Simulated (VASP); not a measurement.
# B5C (P6/mmm) in VASP: further runs

Runs on B5C. Level: PBE. Tasks: single point, relaxation of cell and atoms.

Everything below comes from runs of VASP 6.6.1. Logs are shortened: lines on timing, memory, paths and dates and some standing lists are left out, and cuts for length are marked.

### 1 The cell of the first run

The structure is hexagonal, space group P6/mmm (No. 191). The conventional cell has a = 4.102 Å, b = 4.102 Å, c = 2.859 Å, α = 90.00°, β = 90.00°, γ = 120.00°. B (site symmetry -6m2) has 9 B at 1.86 to 2.37 Å and 3 C at 2.37 Å within 2.5 Å. Within 2.5 Å of B (site symmetry mmm) lie 8 B at 1.86 to 2.05 Å and 4 C at 2.50 Å. Within 3.1 Å of C (site symmetry 6/mmm) lie 18 B at 2.37 to 2.50 Å and 2 C at 2.86 Å.

The cell was generated, and may not be a known phase.

### 2 Single point, PBE, collinear spin

File INCAR:

```
SYSTEM = B5C
PREC = Accurate
ENCUT = 520
EDIFF = 1E-6
ISMEAR = 0
SIGMA = 0.1
LREAL = .FALSE.
LASPH = .TRUE.
NELM = 150
ALGO = Normal
ISIF = 2
LWAVE = .FALSE.
LCHARG = .TRUE.
ISPIN = 2
MAGMOM = 0 0 0 0 0 1
LORBIT = 11
GGA = PE
LELF = .TRUE.
LVHAR = .TRUE.
NBANDS = 22
```

File KPOINTS:

```
regular mesh
0
G
  6 6 6
  0 0 0
```

File POSCAR:

```
B5C
1.0
    4.1015698024      0.0000000000      0.0000000000
   -2.0507849012      3.5520636443      0.0000000000
    0.0000000000      0.0000000000      2.8588851258
B C
5 1
Direct
    0.3333333333      0.6666666667      0.0000000000
    0.6666666667      0.3333333333      0.0000000000
    0.5000000000      0.0000000000      0.5000000000
    0.5000000000      0.5000000000      0.5000000000
    0.0000000000      0.5000000000      0.5000000000
    0.0000000000      0.0000000000      0.0000000000
```

Potentials or basis: VASP PAW PBE potentials, release 64 (B, C).

The run is started by

```bash
> cat potpaw_PBE.64/B/POTCAR potpaw_PBE.64/C/POTCAR > POTCAR
> mpirun -np 1 vasp_std > vasp.out
```

OUTCAR:

```text
SYSTEM = B5C
   PREC = Accurate
   ENCUT = 520
   EDIFF = 1E-6
   ISMEAR = 0
   LREAL = .FALSE.
   LASPH = .TRUE.
   NELM = 150
   ISIF = 2
   ISPIN = 2
   LORBIT = 11
   GGA = PE

 ion  position               nearest neighbor table
   1  0.333  0.667  0.000-   5 1.86   5 1.86   3 1.86   3 1.86   4 1.86   4 1.86
   2  0.667  0.333  0.000-   5 1.86   5 1.86   3 1.86   3 1.86   4 1.86   4 1.86
   3  0.500  0.000  0.500-   1 1.86   2 1.86   1 1.86   2 1.86   4 2.05   5 2.05   4 2.05   5 2.05

   4  0.500  0.500  0.500-   1 1.86   2 1.86   1 1.86   2 1.86   5 2.05   5 2.05   3 2.05   3 2.05

   5  0.000  0.500  0.500-   1 1.86   2 1.86   1 1.86   2 1.86   4 2.05   4 2.05   3 2.05   3 2.05

   6  0.000  0.000  0.000-

  LATTYP: Found a hexagonal cell.
 ALAT       =     4.1015698024
 C/A-ratio  =     0.6970221802

  Lattice vectors:

 A1 = (   4.1015698024,   0.0000000000,   0.0000000000)
 A2 = (  -2.0507849012,   3.5520636443,   0.0000000000)
 A3 = (   0.0000000000,   0.0000000000,   2.8588851258)

Analysis of symmetry for initial positions (statically):
=====================================================================
 Subroutine PRICEL returns:
 Original cell was already a primitive cell.

 Routine SETGRP: Setting up the symmetry group for a
 hexagonal supercell.

 Subroutine GETGRP returns: Found 24 space group operations
 (whereof 24 operations were pure point group operations)
 out of a pool of 24 trial point group operations.

The static configuration has the point symmetry D_6h.

Analysis of symmetry for dynamics (positions and initial velocities):
=====================================================================
 Subroutine PRICEL returns:
 Original cell was already a primitive cell.

 Routine SETGRP: Setting up the symmetry group for a
 hexagonal supercell.

 Subroutine GETGRP returns: Found 24 space group operations
 (whereof 24 operations were pure point group operations)
 out of a pool of 24 trial point group operations.

The dynamic configuration has the point symmetry D_6h.

Analysis of structural, dynamic, and magnetic symmetry:
=====================================================================
 Subroutine PRICEL returns:
 Original cell was already a primitive cell.

 Routine SETGRP: Setting up the symmetry group for a
 hexagonal supercell.

 Subroutine GETGRP returns: Found 24 space group operations
 (whereof 24 operations were pure point group operations)
 out of a pool of 24 trial point group operations.

The overall configuration has the point symmetry D_6h.

 Subroutine INISYM returns: Found 24 space group operations
 (whereof 24 operations are pure point group operations),
 and found     1 'primitive' translations

----------------------------------------------------------------------------------------

                                     Primitive cell

  volume of cell :      41.6512

  direct lattice vectors                    reciprocal lattice vectors
     4.101569802  0.000000000  0.000000000     0.243809090  0.140763244  0.000000000
    -2.050784901  3.552063644  0.000000000     0.000000000  0.281526487  0.000000000
     0.000000000  0.000000000  2.858885126     0.000000000  0.000000000  0.349786702

  length of vectors
     4.101569802  4.101569802  2.858885126     0.281526487  0.281526487  0.349786702

  position of ions in fractional coordinates (direct lattice)
     0.333333333  0.666666667  0.000000000
     0.666666667  0.333333333  0.000000000
     0.500000000  0.000000000  0.500000000
     0.500000000  0.500000000  0.500000000
     0.000000000  0.500000000  0.500000000
     0.000000000  0.000000000  0.000000000

  ion indices of the primitive-cell ions
   primitive index   ion index
                 1           1
                 2           2
                 3           3
                 4           4
                 5           5
                 6           6
[... 30 lines left out ...]
  0.166667 -0.000000  0.000000      6.000000
  0.333333  0.000000  0.000000      6.000000
  0.500000  0.000000  0.000000      3.000000
  0.166667  0.166667  0.000000      6.000000
  0.333333  0.166667  0.000000     12.000000
[... 16 lines left out ...]
  0.166667 -0.000000  0.500000      6.000000
  0.333333  0.000000  0.500000      6.000000
 [... further k-points ...]
   k-points           NKPTS =     28   k-points in BZ     NKDIM =     28   number of bands    NBANDS=     22
   number of dos      NEDOS =    301   number of ions     NIONS =      6
   total plane-waves  NPLWV =  24576
   dimension x,y,z NGX =    32 NGY =   32 NGZ =   24
   dimension x,y,z NGXF=    64 NGYF=   64 NGZF=   48
   ions per type =               5   1
   NGX,Y,Z   is equivalent  to a cutoff of  12.97, 12.97, 13.96 a.u.
   NGXF,Y,Z  is equivalent  to a cutoff of  25.94, 25.94, 27.91 a.u.
 SYSTEM =  B5C
   PREC   = accura    normal or accurate (medium, high low for compatibility)
   ISTART =      0    job   : 0-new  1-cont  2-samecut
   ICHARG =      2    charge: 1-file 2-atom 10-const
   ISPIN  =      2    spin polarized calculation?
   LNONCOLLINEAR =      F non collinear calculations
   LSORBIT =      F    spin-orbit coupling
   LASPH  =      T    aspherical Exc in radial PAW
   ENCUT  =  520.0 eV  38.22 Ry    6.18 a.u.   7.63  7.63  5.32*2*pi/ulx,y,z
   NELM   =    150;   NELMIN=  2; NELMDL= -5     # of ELM steps
   EDIFF  = 0.1E-05   stopping-criterion for ELM
   LREAL  =      F    real-space projection
   EDIFFG = 0.1E-04   stopping-criterion for IOM
   NSW    =      0    number of steps for IOM
   IBRION =     -1    ionic relax: 0-MD 1-quasi-New 2-CG
   NFREE  =      0    steps in history (QN), initial steepest desc. (CG)
   ISIF   =      2    stress and relaxation
   ISYM   =      2    0-nonsym 1-usesym 2-fastsym
   POTIM  = 0.5000    time-step for ionic-motion
   TEBEG  =    0.0;   TEEND  =   0.0 temperature during run
   PSTRESS=    0.0 pullay stress
   NELECT =      19.0000    total number of electrons
   NUPDOWN=      -1.0000    fix difference up-down
   EMIN   =  10.00;   EMAX   =-10.00  energy-range for DOS
   EFERMI =   0.00;   METHOD = LEGACY
   ISMEAR =     0;   SIGMA  =   0.10  broadening in eV -4-tet -1-fermi 0-gaus
   EFERMI_NEDOS =   21; number of points for ismear=-14 and -15
   IALGO  =     38    algorithm
   IMIX   =      4    mixing-type and parameters
     AMIX     =   0.40;   BMIX     =  1.00
     AMIX_MAG =   1.60;   BMIX_MAG =  1.00
  volume/ion in A,a.u.               =       6.94        46.85
  Fermi-wavevector in a.u.,A,eV,Ry     =   1.260231  2.381491 21.608533  1.588182
  Thomas-Fermi vector in A             =   2.393751
   LORBIT       =     11    0 simple, 1 ext, 2 COOP (PROOUT), +10 PAW based schemes
   GGA     = PE    functional components
   LHFCALC =     F    Hartree Fock is set to
   AEXX    =    0.0000 exact exchange contribution
   IVDW    =     0    specifies the selected vdW correction
   LEPSILON=     F    determine dielectric tensor
   LRPA    =     F    only Hartree local field effects (RPA)
 spin polarized calculation
 Gauss-broadening in eV      SIGMA  =   0.10
  energy-cutoff  :      520.00
  volume of cell :       41.65
 maximum number of plane-waves:      1136
 NGX is ok and might be reduce to    32
   NGX = 15   NGY = 15   NGZ = 11

 number of electron      19.0000000 magnetization      -0.0002105

 number of electron      19.0000000 magnetization       0.0000722

 Free energy of the ion-electron system (eV)
  ---------------------------------------------------
  ext. energy  EPLUGINS =         0.00000000
  ---------------------------------------------------
  free energy    TOTEN  =       -31.34395039 eV

  energy without entropy =      -31.33628878  energy(sigma->0) =      -31.34011958

 E-fermi :   7.9834     XC(G=0): -12.2925

 val. band max:        7.9630947669   @ k =   0.3333   0.0000   0.1667
 cond. band min:       8.0043779141   @ k =   0.1667   0.1667   0.3333
 fundamental gap:      0.0412831472
 Fermi energy:         7.9834093277

 spin component 1

 k-point     1 :       0.0000    0.0000    0.0000
  band No.  band energies     occupation
      1      -9.4611      1.00000
      2      -2.4261      1.00000
      3      -0.1381      1.00000
      4       0.6636      1.00000
      5       0.6636      1.00000
      6       0.9162      1.00000
[... 565 lines left out ...]
     20      20.5443      0.00000
     21      22.3282      0.00000

 [... further k-points ...]

 spin component 2

 k-point     1 :       0.0000    0.0000    0.0000
  band No.  band energies     occupation
      1      -9.4611      1.00000
      2      -2.4261      1.00000
      3      -0.1380      1.00000
      4       0.6636      1.00000
      5       0.6636      1.00000
      6       0.9163      1.00000
[... 565 lines left out ...]
     20      20.5444      0.00000
     21      22.3282      0.00000

 [... further k-points ...]

 [bands above 21 left out]

------------------------ aborting loop because EDIFF is reached ----------------------------------------

  FORCE on cell =-STRESS in cart. coord.  units (eV):
  Direction    XX          YY          ZZ          XY          YZ          ZX
  --------------------------------------------------------------------------------------
  -------------------------------------------------------------------------------------
  Total       -0.0638743     -0.0638743     -0.0958755      0.0000000      0.0000000      0.0000000
  in kB       -2.4570224     -2.4570224     -3.6879993      0.0000000      0.0000000      0.0000000
  external PRESSURE =      -2.8673480 kB  Pullay stress =       0.0000000 kB

 VOLUME and BASIS-vectors are now :
 -----------------------------------------------------------------------------
  energy-cutoff  :      520.00
  volume of cell :       41.65
      direct lattice vectors                 reciprocal lattice vectors
     4.101569802  0.000000000  0.000000000     0.243809090  0.140763244  0.000000000
    -2.050784901  3.552063644  0.000000000     0.000000000  0.281526487  0.000000000
     0.000000000  0.000000000  2.858885126     0.000000000  0.000000000  0.349786702

 POSITION                                       TOTAL-FORCE (eV/Angst)
 -----------------------------------------------------------------------------------
     -0.00000      2.36804      0.00000        -0.000000      0.000000      0.000000
      2.05078      1.18402      0.00000         0.000000     -0.000000      0.000000
      2.05078      0.00000      1.42944        -0.000000      0.000000      0.000000
      1.02539      1.77603      1.42944        -0.000000      0.000000      0.000000
     -1.02539      1.77603      1.42944        -0.000000      0.000000      0.000000
      0.00000      0.00000      0.00000        -0.000000      0.000000      0.000000
 -----------------------------------------------------------------------------------
    total drift:                               -0.000000      0.000000     -0.000000

  FREE ENERGIE OF THE ION-ELECTRON SYSTEM (eV)
  ---------------------------------------------------
  free  energy   TOTEN  =       -31.3439503876 eV

  energy  without entropy=      -31.3362887799  energy(sigma->0) =      -31.34011958

 total charge

# of ion       s       p       d       tot
------------------------------------------
    1        0.694   1.153   0.000   1.847
    2        0.694   1.153   0.000   1.847
    3        0.683   1.096   0.000   1.778
    4        0.683   1.096   0.000   1.778
    5        0.683   1.096   0.000   1.778
    6        1.092   0.971   0.000   2.063
--------------------------------------------------
tot          4.528   6.564   0.000  11.092

 magnetization (x)

# of ion       s       p       d       tot
------------------------------------------
    1       -0.000  -0.000   0.000  -0.000
    2       -0.000  -0.000   0.000  -0.000
    3        0.000  -0.000   0.000   0.000
    4        0.000  -0.000   0.000   0.000
    5        0.000  -0.000   0.000   0.000
    6        0.000   0.000   0.000   0.000
--------------------------------------------------
tot          0.000   0.000   0.000   0.000
```

It took 71 s on 1 thread of Intel Xeon 8259CL, shared host; peak memory 0.19 GiB.

What came out:

* Free energy: -31.3440 eV
* Pressure: -0.3 GPa
* Net moment: 0.00 μB per cell
* Valence electrons inside the program's atomic spheres: B 1.85, 1.78 (equal values listed once); C 2.06

Stress tensor (GPa, compression positive):
```
-0.25  0.00  0.00
 0.00 -0.25  0.00
 0.00  0.00 -0.37
```

Levels at points of the mesh, in eV from the Fermi level:
Spin up:
```
           k point  band 6  band 7  band 8  band 9  band 10  band 11  band 12  band 13
(0.00, 0.00, 0.00)   -7.07   -7.07   -5.83    1.77     2.23     2.44     3.22     3.22
(0.50, 0.00, 0.00)   -2.98   -2.57   -2.12   -0.66     0.22     1.14     1.78     1.87
(0.00, 0.00, 0.50)   -5.79   -3.34   -3.34   -2.74    -2.74    -2.24    -2.18    -1.27
(0.50, 0.00, 0.50)   -6.74   -6.67   -4.14    1.08     1.51     1.54     2.08     2.70
```
Spin down:
```tsv
k point	band 5	band 6	band 7	band 8	band 9	band 10	band 11	band 12	band 13	band 14
(0.00, 0.00, 0.00)	-7.32	-7.07	-7.07	-5.83	1.77	2.23	2.44	3.22	3.22	3.89
(0.50, 0.00, 0.00)	-4.10	-2.98	-2.57	-2.12	-0.66	0.22	1.14	1.78	1.87	3.56
(0.00, 0.00, 0.50)	-5.79	-5.79	-3.34	-3.34	-2.74	-2.74	-2.24	-2.18	-1.27	-1.27
(0.50, 0.00, 0.50)	-7.34	-6.74	-6.67	-4.14	1.08	1.51	1.54	2.08	2.70	3.12
```

Caveat: the k points lie up to 0.37 Å⁻¹ apart.

### 3 Relaxation of cell and atoms, PBE

This run uses another cell than the first one, of 8.99 Å³/atom.

File INCAR:

```
SYSTEM = B5C
  ALGO = Normal
  EDIFF = 1E-6
  EDIFFG = -0.04
  ENCUT = 600
  GGA = PE
  IBRION = 2
  ISIF = 3
  ISMEAR = 0
  LASPH = .TRUE.
  LCHARG = .FALSE.
  LREAL = .FALSE.
  LWAVE = .FALSE.
  NELM = 80
  NSW = 90
  PREC = Accurate
  SIGMA = 0.1
```

File KPOINTS:

```
k-points
0
G
  6 6 6
  0 0 0
```

File POSCAR:

```
B5C
1.0
    4.2071857900      0.0000000000      0.0000000000
   -2.1035928900      3.6435297700      0.0000000000
    0.0000000000      0.0000000000      3.5201252800
B C
5 1
Direct
    0.3333333300      0.6666666700      0.0000000000
    0.6666666700      0.3333333300      0.0000000000
    0.5000000000      0.0000000000      0.5000000000
    0.5000000000      0.5000000000      0.5000000000
    0.0000000000      0.5000000000      0.5000000000
    0.0000000000      0.0000000000      0.0000000000
```

Potentials or basis: VASP PAW PBE potentials, release 64 (B, C).

The run is started by

```bash
> cat potpaw_PBE.64/B/POTCAR potpaw_PBE.64/C/POTCAR > POTCAR
> mpirun -np 1 vasp_std > vasp.out
```

It took 5 min on 1 thread of Intel Xeon 8259CL, shared host; peak memory 0.19 GiB.

The run converged. Its results:

```
Free energy                           : -31.3419 eV
Relaxed volume                        : 6.92 Å³/atom
Relaxed cell                          : a = 4.097 Å, b = 4.097 Å, c = 2.857 Å, α = 90.00°, β = 90.00°, γ = 120.00°
Space group after relaxing (to 0.1 Å) : P6/mmm (No. 191)
Energy gained by relaxing             : 421.7 meV/atom
Ionic steps                           : 13
Pressure after relaxing               : 0.0 GPa
```

Stress tensor (GPa, compression positive):
```
 0.07  0.00  0.00
 0.00  0.07  0.00
 0.00  0.00 -0.27
```

Step by step:
```
step  energy change (eV)  largest force (eV/Å)  pressure (GPa)  volume (Å³)
   1              0.0000                0.0000          -36.09        53.96
   2             -2.1902                0.0000            2.10        39.61
   3             -2.2057                0.0000            0.80        39.81
   4             -2.2418                0.0000            1.48        39.89
   5             -2.4077                0.0000            4.35        40.07
   6             -2.2419                0.0000           13.19        40.11
   7             -2.4797                0.0000            6.25        40.13
   8             -2.4781                0.0000            8.30        40.15
   9             -2.5008                0.0000            7.06        40.14
  10             -2.5170                0.0000            4.43        40.77
  11             -2.5178                0.0000            3.72        40.94
  12             -2.5275                0.0000            1.83        41.24
  13             -2.5304                0.0000           -0.04        41.54
```

Final structure:
```cif
data_structure
_symmetry_space_group_name_H-M 'P 1'
_symmetry_Int_Tables_number 1
_cell_length_a 4.0970
_cell_length_b 4.0970
_cell_length_c 2.8574
_cell_angle_alpha 90.000
_cell_angle_beta 90.000
_cell_angle_gamma 120.000
_cell_volume 41.54
loop_
_atom_site_label
_atom_site_type_symbol
_atom_site_fract_x
_atom_site_fract_y
_atom_site_fract_z
_atom_site_occupancy
B1 B 0.33333 0.66667 0.00000 1
B2 B 0.66667 0.33333 0.00000 1
B3 B 0.50000 0.00000 0.50000 1
B4 B 0.50000 0.50000 0.50000 1
B5 B 0.00000 0.50000 0.50000 1
C1 C 0.00000 0.00000 0.00000 1
```

Levels at points of the mesh, in eV from the Fermi level:
```tsv
k point	band 6	band 7	band 8	band 9	band 10	band 11	band 12	band 13
(0.00, 0.00, 0.00)	-7.11	-7.11	-5.88	1.77	2.20	2.40	3.21	3.21
(0.50, 0.00, 0.00)	-2.99	-2.61	-2.15	-0.68	0.20	1.13	1.78	1.84
(0.00, 0.00, 0.50)	-5.83	-3.37	-3.37	-2.78	-2.78	-2.26	-2.20	-1.29
(0.50, 0.00, 0.50)	-6.76	-6.71	-4.18	1.07	1.51	1.53	2.07	2.67
```

Caveat: the volume moved by over 15 % at a fixed basis, so the end points are rough; the highest band isn't always empty, so the run may have too few bands.

(Continued in part 2 of 2.)

Checking the settings:

There is a warning in the output of one of the VASP runs behind these results (B5C, PBE, 6×6×6 mesh):

```
Your highest band is occupied at some k-points! Unless you are
performing a calculation for an insulator or semiconductor, without
unoccupied bands, you have included TOO FEW BANDS!! Please increase
the parameter NBANDS in file INCAR to ensure that the highest band
is unoccupied at all k-points. It is always recommended to include
a few unoccupied bands to accelerate the convergence of
molecular-dynamics runs (even for insulators or semiconductors),
since the presence of unoccupied bands improves wavefunction
prediction and helps to suppress 'band-crossings'.
```

With 13 bands the highest one wasn't always empty. A run without an empty band can't tell whether further states should be occupied, and if they should, its results are off.

The run was repeated with this line in the INCAR, and nothing else changed:

```
NBANDS = 19
```

The warning no longer appears.

|  | first run | second run |
| --- | --- | --- |
| energy per atom, σ → 0 (eV) | -5.2230 | -5.2254 |
| relaxed volume per atom (Å³) | 6.92 | 6.93 |
| relaxed length of the first cell vector (Å) | 4.097 | 4.099 |
| relaxed length of the third cell vector (Å) | 2.857 | 2.860 |

With the change the energy per atom falls by 0.0024 eV. As far as this setting goes, the second run's values are the better ones. But the second run ends far from its input cell, whose plane waves it kept, so it should be relaxed again from there. The other settings and the input cell are as before, and weren't tested.

Both runs used VASP 6.6.1, the later one in a build with local bug fixes that don't change this comparison. The second took 103 s on one core of an Intel Xeon 6975P-C, on a shared host.
